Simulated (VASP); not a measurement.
# KTlIF: structure and properties in VASP, part 5 of 6

Wanted: the relaxed cell of KTlIF and its properties. The cell is invented: it takes the structure of a Materials Project entry for KNaICl (space group 123 there), with some of its atoms replaced by other elements, volume scaled by an estimate. It may not be a known or stable phase.

VASP 6.6.1, plane waves and PAW; the level of theory is named at each step.

So far, gap on the k-mesh (eV): step 2 (rough relaxation of the start cell) 2.70; step 3 (relaxing cell and atoms (revPBE)) 3.10; step 6 (total and projected DOS (revPBE)) 2.93.

The structure was built from a prototype and need not be the compound's stable phase.

**8. Band structure (TB-mBJ)**

This step: TB-mBJ; plane waves and PAW (Tl_d, I, K_sv, F); invented cell (VASP 6.6.1).

The mesh alone shows little of the dispersion and can miss band extrema, so KPOINTS_OPT adds a path through the symmetry points after the self-consistent cycle. TB-mBJ is a local potential fitted to gaps: it costs far less than a hybrid but gives no energy.

File INCAR:

```
SYSTEM = KTlIF
PREC = Accurate
ENCUT = 520
EDIFF = 1E-06
NELM = 150
ISMEAR = -1
SIGMA = 0.05
LREAL = .FALSE.
ALGO = Normal
METAGGA = MBJ
LASPH = .TRUE.
NBANDS = 32
LORBIT = 11
LWAVE = .FALSE.
LCHARG = .FALSE.
KPAR = 2
```

File POSCAR:

```
KTlIF
1.0
    4.8223731690      0.0000000000      0.0000000000
    0.0000000000      4.8223731690      0.0000000000
    0.0000000000      0.0000000000      6.8215966159
Tl I K F
1 1 1 1
Direct
    0.0000000000      0.0000000000      0.0000000000
    0.5000000000      0.5000000000      0.0000000000
    0.5000000000      0.5000000000      0.5000000000
    0.0000000000      0.0000000000      0.5000000000
```

File KPOINTS:

```
Automatic mesh
0
Gamma
5 5 4
0 0 0
```

File KPOINTS_OPT:

```
Line mode
16
Line-mode
Reciprocal
  0.00000000   0.00000000   0.00000000 GAMMA
  0.00000000   0.50000000   0.00000000 X

  0.00000000   0.50000000   0.00000000 X
  0.50000000   0.50000000   0.00000000 M

  0.50000000   0.50000000   0.00000000 M
  0.00000000   0.00000000   0.00000000 GAMMA

  0.00000000   0.00000000   0.00000000 GAMMA
  0.00000000   0.00000000   0.50000000 Z

  0.00000000   0.00000000   0.50000000 Z
  0.00000000   0.50000000   0.50000000 R

  0.00000000   0.50000000   0.50000000 R
  0.50000000   0.50000000   0.50000000 A

  0.50000000   0.50000000   0.50000000 A
  0.00000000   0.00000000   0.50000000 Z

  0.00000000   0.50000000   0.00000000 X
  0.00000000   0.50000000   0.50000000 R

  0.50000000   0.50000000   0.00000000 M
  0.50000000   0.50000000   0.50000000 A
```

Potentials, in the order of the species: Tl_d, I, K_sv and F (PBE family, release 64).

Started as:

```console
mpirun -np 2 vasp_std
```

The log of the run:

```text
[banner, memory and clock lines left out]
running    2 mpi-ranks, on    1 nodes
[...]
[... a notice as in an earlier step ...]

 LDA part: xc-table for (None), standard interpolation
 POSCAR, INCAR and KPOINTS ok, starting setup
[...]
entering main loop
       N       E                     dE             d eps       ncg     rms          rms(c)
DAV:   1     0.173550684833E+04    0.17355E+04   -0.16127E+04  1152   0.955E+02
DAV:   2     0.151603673962E+04   -0.21947E+03   -0.21090E+03  1344   0.251E+02
DAV:   3     0.150001325496E+04   -0.16023E+02   -0.15896E+02  1760   0.563E+01
DAV:   4     0.149940936776E+04   -0.60389E+00   -0.59970E+00  1672   0.774E+00
[...]
DAV:   8     0.150265218508E+04    0.11687E+01   -0.14507E+00  1328   0.521E+00    0.457E+00
DAV:   9     0.150306259695E+04    0.41041E+00   -0.34558E-01  1344   0.255E+00    0.371E+00
DAV:  10     0.150486377631E+04    0.18012E+01   -0.98538E-01  1296   0.420E+00    0.318E+00
[... 129 further cycles ...]
DAV: 141     0.152744217227E+04    0.42665E-01   -0.37812E+01  1600   0.591E+01    0.114E+01
DAV: 142     0.152689832120E+04   -0.54385E+00   -0.86594E+00  1608   0.279E+01    0.118E+01
DAV: 143     0.152635802925E+04   -0.54029E+00   -0.60071E+00  1376   0.260E+01    0.126E+01
DAV: 144     0.152663396263E+04    0.27593E+00   -0.98072E+00  1240   0.472E+01    0.129E+01
[...]
DAV: 148     0.152319158367E+04   -0.30805E-01   -0.16292E+01  1648   0.963E+01    0.108E+01
DAV: 149     0.152254353883E+04   -0.64804E+00   -0.47002E+00  2224   0.252E+01    0.111E+01
DAV: 150     0.152275884032E+04    0.21530E+00   -0.31675E+00  1224   0.198E+01
|                                                                             |
|           W    W    AA    RRRRR   N    N  II  N    N   GGGG   !!!           |
|           W    W   A  A   R    R  NN   N  II  NN   N  G    G  !!!           |
|           W    W  A    A  R    R  N N  N  II  N N  N  G       !!!           |
|           W WW W  AAAAAA  RRRRR   N  N N  II  N  N N  G  GGG   !            |
|           WW  WW  A    A  R   R   N   NN  II  N   NN  G    G                |
|           W    W  A    A  R    R  N    N  II  N    N   GGGG   !!!           |
|                                                                             |
|     The electronic self-consistency was not achieved in the given           |
|     number of steps (NELM). The forces and other quantities evaluated       |
|     might not be reliable so examine the results carefully. If you find     |
|     spurious results, we suggest increasing NELM, if you were close to      |
|     convergence or switching to a different ALGO or adjusting the           |
|     density mixing parameters otherwise.                                    |
|                                                                             |

   1 F= 0.15227588E+04 E0= 0.15227588E+04  d E =-.104728E-09
 Start KPOINTS_OPT (optional k-point list driver)
k-point batch [1-18\144]
       N       E                     dE             ncg
DAV:   1     0.513313945744E+04   -0.25922E+04     1824
DAV:   2    -0.164418702381E+04   -0.67773E+04     2040
DAV:   3    -0.231043385299E+04   -0.66625E+03     2096
DAV:   4    -0.237162623954E+04   -0.61192E+02     2224
[...]
DAV:  16    -0.239367258778E+04   -0.41058E-05     1592
DAV:  17    -0.239367258910E+04   -0.13208E-05     1464
DAV:  18    -0.239367258962E+04   -0.51661E-06     1440
[...]
k-point batch [127-144\144]
       N       E                     dE             ncg
DAV:   1     0.487933823686E+04   -0.14018E+05     1824
DAV:   2    -0.173898227651E+04   -0.66183E+04     2064
DAV:   3    -0.235836477107E+04   -0.61938E+03     2096
DAV:   4    -0.241728349773E+04   -0.58919E+02     2240
[...]
DAV:  16    -0.243922826903E+04   -0.62313E-05     1856
DAV:  17    -0.243922827083E+04   -0.17938E-05     1568
DAV:  18    -0.243922827145E+04   -0.61812E-06     1464
```

Wall time 15 min (2 MPI ranks of Intel Xeon Platinum 8259CL at 2.50GHz (Skylake/Cascade Lake), shared host); peak memory 0.74 GiB.

Parts of OUTCAR (step 8):

```text
 k-point     1 :       0.0000    0.0000    0.0000
  band No.  band energies     occupation
    ...
     14       4.8540      2.00000
     15       4.9163      2.00000
     16       4.9164      2.00000
     17       4.9356      2.00000
     18       5.1697      2.00000
     19      14.6180      0.00000
     20      14.6187      0.00000
     21      14.7251      0.00000
     22      15.7341      0.00000
     23      15.9143      0.00000
    ...

  Total       38.7936780     38.7936780     67.0436174      0.0000000     -0.0000000      0.0000000
  in kB      391.7994990    391.7994990    677.1117622      0.0000000     -0.0000000      0.0000000
  external PRESSURE =     486.9035867 kB  Pullay stress =       0.0000000 kB

  FREE ENERGIE OF THE ION-ELECTRON SYSTEM (eV)
  ---------------------------------------------------
  free  energy   TOTEN  =      1522.7588403242 eV

  energy  without entropy=     1522.7588403243  energy(sigma->0) =     1522.75884032

[... 9 parts as in an earlier step ...]

[... 11 further parts left out ...]
[key lines of the parts left out:]
E-fermi :   8.0180
```

The electronic loop ended without reaching EDIFF, so its numbers are not used.

**9. Bands along the symmetry lines (r2SCAN)**

This step: r2SCAN; plane waves and PAW (Tl_d, I, K_sv, F); invented cell (VASP 6.6.1).

The mesh alone shows little of the dispersion and can miss band extrema, so KPOINTS_OPT adds a path through the symmetry points after the self-consistent cycle. r2SCAN adds the kinetic-energy density, costs more than a GGA and is run with LASPH.

INCAR, as its differences from that of step 8:

```diff
@@ -4,3 +4,3 @@
 EDIFF = 1E-06
-NELM = 150
+NELM = 100
 ISMEAR = -1
@@ -9,3 +9,3 @@
 ALGO = Normal
-METAGGA = MBJ
+METAGGA = R2SCAN
 LASPH = .TRUE.
```

POSCAR is that of step 8.

KPOINTS is that of step 8.

KPOINTS_OPT is that of step 8.

Started as:

```console
mpirun -np 2 vasp_std
```

The log of the run:

```text
[... set-up lines as in an earlier step ...]
 entering main loop
       N       E                     dE             d eps       ncg     rms          rms(c)
DAV:   1     0.135313394128E+03    0.13531E+03   -0.16412E+04  1152   0.978E+02
DAV:   2    -0.885529755152E+02   -0.22387E+03   -0.21490E+03  1352   0.257E+02
DAV:   3    -0.104036153311E+03   -0.15483E+02   -0.15383E+02  1680   0.571E+01
DAV:   4    -0.104498812872E+03   -0.46266E+00   -0.46035E+00  1736   0.741E+00
DAV:   5    -0.104511214164E+03   -0.12401E-01   -0.12401E-01  1568   0.969E-01    0.697E+00
DAV:   6    -0.930304521473E+02    0.11481E+02   -0.46238E+00  1392   0.119E+01    0.363E+00
DAV:   7    -0.929018478929E+02    0.12860E+00   -0.46785E-01  1424   0.317E+00    0.256E+00
DAV:   8    -0.929057303536E+02   -0.38825E-02   -0.18042E-01  1304   0.206E+00    0.898E-01
DAV:   9    -0.928986175796E+02    0.71128E-02   -0.11348E-01  1384   0.161E+00    0.395E-01
DAV:  10    -0.929010659792E+02   -0.24484E-02   -0.13276E-02  1344   0.464E-01    0.185E-01
DAV:  11    -0.929019296227E+02   -0.86364E-03   -0.58701E-03  1336   0.339E-01    0.128E-01
DAV:  12    -0.929016945477E+02    0.23507E-03   -0.14803E-03  1488   0.156E-01    0.313E-02
DAV:  13    -0.929017325989E+02   -0.38051E-04   -0.10921E-04  1352   0.460E-02    0.176E-02
DAV:  14    -0.929017359538E+02   -0.33549E-05   -0.65612E-05  1456   0.317E-02    0.127E-02
DAV:  15    -0.929017362949E+02   -0.34110E-06   -0.93257E-06  1320   0.151E-02
   1 F= -.92901736E+02 E0= -.92901736E+02  d E =-.283256E-10
 Start KPOINTS_OPT (optional k-point list driver)
k-point batch [1-18\144]
       N       E                     dE             ncg
DAV:   1    -0.196571016157E+04   -0.96911E+04     1160
DAV:   2    -0.593586050014E+04   -0.39702E+04     1352
DAV:   3    -0.621344526935E+04   -0.27758E+03     1688
DAV:   4    -0.622008161008E+04   -0.66363E+01     1792
DAV:   5    -0.622032353487E+04   -0.24192E+00     1568
DAV:   6    -0.622032668174E+04   -0.31469E-02     1552
DAV:   7    -0.622032678926E+04   -0.10752E-03     1648
DAV:   8    -0.622032679105E+04   -0.17892E-05     1216
DAV:   9    -0.622032679115E+04   -0.98331E-07      984
[...]
k-point batch [127-144\144]
       N       E                     dE             ncg
DAV:   1    -0.218086764308E+04   -0.21078E+05     1168
DAV:   2    -0.602306827358E+04   -0.38422E+04     1360
DAV:   3    -0.628214680200E+04   -0.25908E+03     1744
DAV:   4    -0.628892800873E+04   -0.67812E+01     1648
DAV:   5    -0.628914653742E+04   -0.21853E+00     1616
DAV:   6    -0.628915014731E+04   -0.36099E-02     1560
DAV:   7    -0.628915022071E+04   -0.73399E-04     1616
DAV:   8    -0.628915022176E+04   -0.10499E-05     1192
DAV:   9    -0.628915022185E+04   -0.90380E-07     1032
```

It took 8.1 min on 2 MPI ranks; peak memory 0.73 GiB; 16 min of CPU time.

From OUTCAR (step 9):

```text
   NELECT =      36.0000    total number of electrons

 E-fermi :   0.6605

 k-point     1 :       0.0000    0.0000    0.0000
  band No.  band energies     occupation
    ...
     14      -2.1468      2.00000
     15      -2.1468      2.00000
     16      -1.2486      2.00000
     17      -1.1839      2.00000
     18      -1.1839      2.00000
     19       4.1127      0.00000
     20       4.3465      0.00000
     21       5.3849      0.00000
     22       5.9765      0.00000
     23       5.9765      0.00000
    ...

  Total       -1.2711760     -1.2711760     -1.4052716      0.0000000      0.0000000      0.0000000
  in kB      -12.8383316    -12.8383316    -14.1926396      0.0000000      0.0000000      0.0000000
  external PRESSURE =     -13.2897676 kB  Pullay stress =       0.0000000 kB

  FREE ENERGIE OF THE ION-ELECTRON SYSTEM (eV)
  ---------------------------------------------------
  free  energy   TOTEN  =       -92.9017362949 eV

  energy  without entropy=      -92.9017362949  energy(sigma->0) =      -92.90173629

[... 9 parts as in an earlier step ...]

[... 9 further parts left out ...]
```

Numbers from this step:

```
bands                             : 32
free energy (TOTEN)               : -92.9017 eV
Fermi energy                      : 0.6605 eV
pressure                          : -1.329 GPa
least gap on mesh and path        : 2.983 eV
least direct gap on mesh and path : 2.997 eV
valence top at k                  : 0, 0.5, 0.5
conduction bottom at k            : 0, 0.5, 0
least direct gap at k             : 0, 0.5, 0.5
```

Electronic bands along the path, in eV, zero at the valence-band top; v1 is the highest filled band, c1 the lowest empty one:

```csv
point,v4,v3,v2,v1,c1,c2,c3,c4
Γ,-1.84,-0.95,-0.88,-0.88,4.42,4.65,5.69,6.28
0.47 of the way,-1.11,-0.99,-0.90,-0.88,4.18,4.23,5.07,5.11
X,-1.09,-1.06,-0.93,-0.09,2.98,3.67,4.01,6.02
0.47 of the way,-1.35,-1.07,-1.00,-0.91,3.98,4.37,5.26,6.38
M,-1.56,-1.05,-0.96,-0.96,4.80,5.63,5.63,6.28
0.47 of the way,-1.03,-1.01,-0.93,-0.74,3.83,4.13,5.63,5.71
Γ,-1.84,-0.95,-0.88,-0.88,4.42,4.65,5.69,6.28
0.47 of the way,-1.85,-0.89,-0.89,-0.89,3.97,5.39,5.81,6.27
Z,-1.85,-0.89,-0.89,-0.80,3.64,6.03,6.25,6.25
0.53 of the way,-1.09,-0.95,-0.91,-0.60,3.40,4.14,4.84,6.44
R,-0.99,-0.92,-0.92,0.00,3.00,3.13,3.99,6.45
0.53 of the way,-1.64,-0.98,-0.95,-0.75,3.56,4.76,5.49,6.22
A,-1.83,-0.98,-0.98,-0.78,4.12,5.96,5.96,6.29
0.53 of the way,-0.96,-0.95,-0.93,-0.47,3.49,3.74,5.70,6.44
Z,-1.85,-0.89,-0.89,-0.80,3.64,6.03,6.25,6.25
jump to X,-1.09,-1.06,-0.93,-0.09,2.98,3.67,4.01,6.02
0.47 of the way,-1.02,-1.01,-0.92,-0.06,2.99,3.42,4.00,6.31
R,-0.99,-0.92,-0.92,0.00,3.00,3.13,3.99,6.45
jump to M,-1.56,-1.05,-0.96,-0.96,4.80,5.63,5.63,6.28
0.47 of the way,-1.68,-0.97,-0.97,-0.93,4.47,5.77,5.77,6.29
A,-1.83,-0.98,-0.98,-0.78,4.12,5.96,5.96,6.29
```

Of the projections kept (Tl, I, K, F), the largest for each band there, as a share of the weight inside these atoms' spheres; weight between the spheres isn't counted:

```csv
point,v4,v3,v2,v1,c1,c2,c3,c4
Γ,I 0.92,F 0.89,F 0.99,F 0.99,K 0.48,Tl 0.63,I 0.44,Tl 0.77
X,F 0.98,F 0.99,F 1.00,I 0.63,Tl 0.70,Tl 0.61,Tl 0.86,K 0.44
M,I 0.97,F 0.98,F 0.99,F 0.99,Tl 0.81,K 0.56,K 0.56,I 0.50
Γ,I 0.92,F 0.89,F 0.99,F 0.99,K 0.48,Tl 0.63,I 0.44,Tl 0.77
Z,I 0.93,F 1.00,F 1.00,F 0.96,Tl 0.56,I 0.63,Tl 0.77,Tl 0.77
R,F 0.95,F 0.91,F 1.00,I 0.52,Tl 0.76,Tl 0.86,Tl 0.88,K 0.46
```

The gap moves by +0.28 eV against revPBE.

On this path the gap is indirect, 2.98 eV, with the valence top at R and the conduction bottom at X. The least direct gap is 3.00 eV.

**10. Density of states (revPBE) with a changed input**

This step: revPBE; plane waves and PAW (Tl_d, I, K_sv, F); invented cell (VASP 6.6.1).

A density of states needs more k-points than a total energy, and tetrahedra (ISMEAR = -5) or a smearing that fits the mesh; LORBIT projects the states on the PAW spheres. The mesh is finer than in the run before. Some settings are moved from the usual, to see what they do.

File INCAR:

```
SYSTEM = KTlIF
PREC = Single
ENCUT = 520
EDIFF = 1E-06
NELM = 100
ISMEAR = -5
SIGMA = 0.05
LREAL = .FALSE.
ALGO = Normal
GGA = RE
NBANDS = 32
LORBIT = 11
LWAVE = .FALSE.
LCHARG = .FALSE.
KPAR = 2
NEDOS = 2001
```

POSCAR is that of step 9.

File KPOINTS:

```
Automatic mesh
0
Monkhorst-Pack
9 9 6
0 0 0
```

Started as:

```console
mpirun -np 2 vasp_std
```

The log of the run:

```text
[... set-up lines as in an earlier step ...]
 entering main loop
       N       E                     dE             d eps       ncg     rms          rms(c)
DAV:   1     0.222566478177E+03    0.22257E+03   -0.16101E+04  2904   0.952E+02
DAV:   2     0.144831324524E+01   -0.22112E+03   -0.21336E+03  3392   0.251E+02
DAV:   3    -0.135477245075E+02   -0.14996E+02   -0.14919E+02  4320   0.558E+01
DAV:   4    -0.138464085168E+02   -0.29868E+00   -0.29779E+00  4096   0.676E+00
DAV:   5    -0.138575496774E+02   -0.11141E-01   -0.11141E-01  3888   0.865E-01    0.751E+00
DAV:   6    -0.118381583465E+02    0.20194E+01   -0.63376E+00  3432   0.832E+00    0.349E+00
DAV:   7    -0.117246662368E+02    0.11349E+00   -0.22261E-01  3400   0.201E+00    0.215E+00
DAV:   8    -0.116676145528E+02    0.57052E-01   -0.17142E-01  3328   0.225E+00    0.353E-01
DAV:   9    -0.116757849927E+02   -0.81704E-02   -0.28553E-02  3592   0.664E-01    0.232E-01
DAV:  10    -0.116788084906E+02   -0.30235E-02   -0.27459E-03  3368   0.247E-01    0.115E-01
DAV:  11    -0.116797850496E+02   -0.97656E-03   -0.24927E-03  3264   0.213E-01    0.519E-02
DAV:  12    -0.116797899878E+02   -0.49382E-05   -0.42585E-04  3720   0.751E-02    0.261E-02
DAV:  13    -0.116797931907E+02   -0.32029E-05   -0.47965E-05  3408   0.275E-02    0.747E-03
DAV:  14    -0.116797975293E+02   -0.43385E-05   -0.15269E-05  3472   0.168E-02    0.758E-03
DAV:  15    -0.116797977157E+02   -0.18646E-06   -0.22273E-06  3448   0.561E-03
   1 F= -.11679798E+02 E0= -.11679798E+02  d E =0.000000E+00
```

The job ended after 71 s (2 MPI ranks; peak memory 0.64 GiB).

From OUTCAR (step 10):

```text
   k-points           NKPTS =     45   k-points in BZ     NKDIM =     45   number of bands    NBANDS=     32

   NELECT =      36.0000    total number of electrons

 E-fermi :   0.0381

 k-point     1 :       0.0000    0.0000    0.0833
  band No.  band energies     occupation
    ...
     14      -1.6858      2.00000
     15      -1.6858      2.00000
     16      -0.6721      2.00000
     17      -0.5835      2.00000
     18      -0.5835      2.00000
     19       4.1937      0.00000
     20       4.6724      0.00000
     21       5.6176      0.00000
     22       5.9664      0.00000
     23       5.9664      0.00000
    ...

  Total        0.0405236      0.0405236      0.0336751      0.0000000      0.0000000      0.0000000
  in kB        0.4092708      0.4092708      0.3401040      0.0000000      0.0000000      0.0000000
  external PRESSURE =       0.3862152 kB  Pullay stress =       0.0000000 kB

 POSITION                                       TOTAL-FORCE (eV/Angst)
 -----------------------------------------------------------------------------------
      0.00000      0.00000      0.00000         0.000000      0.000000      0.000000
      2.41119      2.41119      0.00000         0.000000      0.000000      0.000000
      2.41119      2.41119      3.41080         0.000000      0.000000      0.000000
      0.00000      0.00000      3.41080         0.000000      0.000000      0.000000
 -----------------------------------------------------------------------------------
    total drift:                                0.000000     -0.000000      0.000000

  FREE ENERGIE OF THE ION-ELECTRON SYSTEM (eV)
  ---------------------------------------------------
  free  energy   TOTEN  =       -11.6797977157 eV

  energy  without entropy=      -11.6797977157  energy(sigma->0) =      -11.67979772

[... 6 parts as in an earlier step ...]

[... 10 further parts left out ...]
```

The run converged, and its energy and pressure stay near those of the sound run.

Against the sound run on this cell (total and projected DOS (revPBE)) the energy at zero smearing moves by -0.6 meV an atom and the pressure by +0.02 GPa.

Settings moved from the usual: PREC = Single, k-mesh = 9×9×6 and shifted = True. KPOINTS differs too.

The mesh holds 45 irreducible points against 30. PREC = Single changes the FFT grids.

**Getting the failed run to converge**

The band run in step 8 didn't reach self-consistency in the 150 steps that NELM allowed. Late in its longest cycle it stood at:

```text
DAV: 148     0.152319158367E+04   -0.30805E-01   -0.16292E+01  1648   0.963E+01    0.108E+01
DAV: 149     0.152254353883E+04   -0.64804E+00   -0.47002E+00  2224   0.252E+01    0.111E+01
DAV: 150     0.152275884032E+04    0.21530E+00   -0.31675E+00  1224   0.198E+01
```

VASP says so:

```text
 -----------------------------------------------------------------------------
|                                                                             |
|           W    W    AA    RRRRR   N    N  II  N    N   GGGG   !!!           |
|           W    W   A  A   R    R  NN   N  II  NN   N  G    G  !!!           |
|           W    W  A    A  R    R  N N  N  II  N N  N  G       !!!           |
|           W WW W  AAAAAA  RRRRR   N  N N  II  N  N N  G  GGG   !            |
|           WW  WW  A    A  R   R   N   NN  II  N   NN  G    G                |
|           W    W  A    A  R    R  N    N  II  N    N   GGGG   !!!           |
|                                                                             |
|     The electronic self-consistency was not achieved in the given           |
|     number of steps (NELM). The forces and other quantities evaluated       |
|     might not be reliable so examine the results carefully. If you find     |
|     spurious results, we suggest increasing NELM, if you were close to      |
|     convergence or switching to a different ALGO or adjusting the           |
|     density mixing parameters otherwise.                                    |
|                                                                             |
 -----------------------------------------------------------------------------
```

The first run and the new tries:

| run | outcome | wall time |
| --- | --- | --- |
| first run | not converged after 150 cycles | 15 min |
| the same settings | not converged after 150 cycles | 7.4 min |
| more electronic steps | not converged after 400 cycles | 15 min |
| gentler mixing of the density and more electronic steps | not converged after 400 cycles | 17 min |
| simple Kerker mixing in small steps and more electronic steps | converged after 356 cycles | 12 min |

The first run was on 2 MPI ranks of Intel Xeon Platinum 8259CL at 2.50GHz (Skylake/Cascade Lake), shared host. The new runs used another build of VASP 6.6.1, on 4 MPI ranks of AMD EPYC (Zen 3) in a virtual machine, shared host. The input that worked differs from the first in these lines:

```diff
-NELM = 150
+NELM = 600
-KPAR = 2
+KPAR = 4
+IMIX = 1
+AMIX = 0.1
```

KPAR shares the k points among the ranks. Started by `mpirun -np 4 vasp_std`, it ends with:

```text
DAV: 354     0.150517736497E+04    0.10509E-05   -0.17355E-11   576   0.324E-06    0.422E-05
DAV: 355     0.150517736599E+04    0.10174E-05    0.53306E-13   576   0.314E-06    0.409E-05
DAV: 356     0.150517736698E+04    0.98484E-06   -0.19522E-11   576   0.304E-06
   1 F= 0.15051774E+04 E0= 0.15051774E+04  d E =-.272095E-10
```

Among its results: gap 3.504 eV.

[end of part 5 of 6]

[Lines on the potential files, build, host, timing and source positions are cut from VASP's logs without a mark.]

[Logs are printed without paths, hosts, clocks, repeated set-up lines and the standing remarks that a program may print on its own settings, such as how far it seeks lower states.]

[Hosts, paths, dates, database ids (printed as entryN), source tags and the programs' standing remarks are cut or masked in the printed files.]

[In band tables of VASP the shares of atoms and orbitals are scaled to a sum of 1 inside the atoms' spheres.]
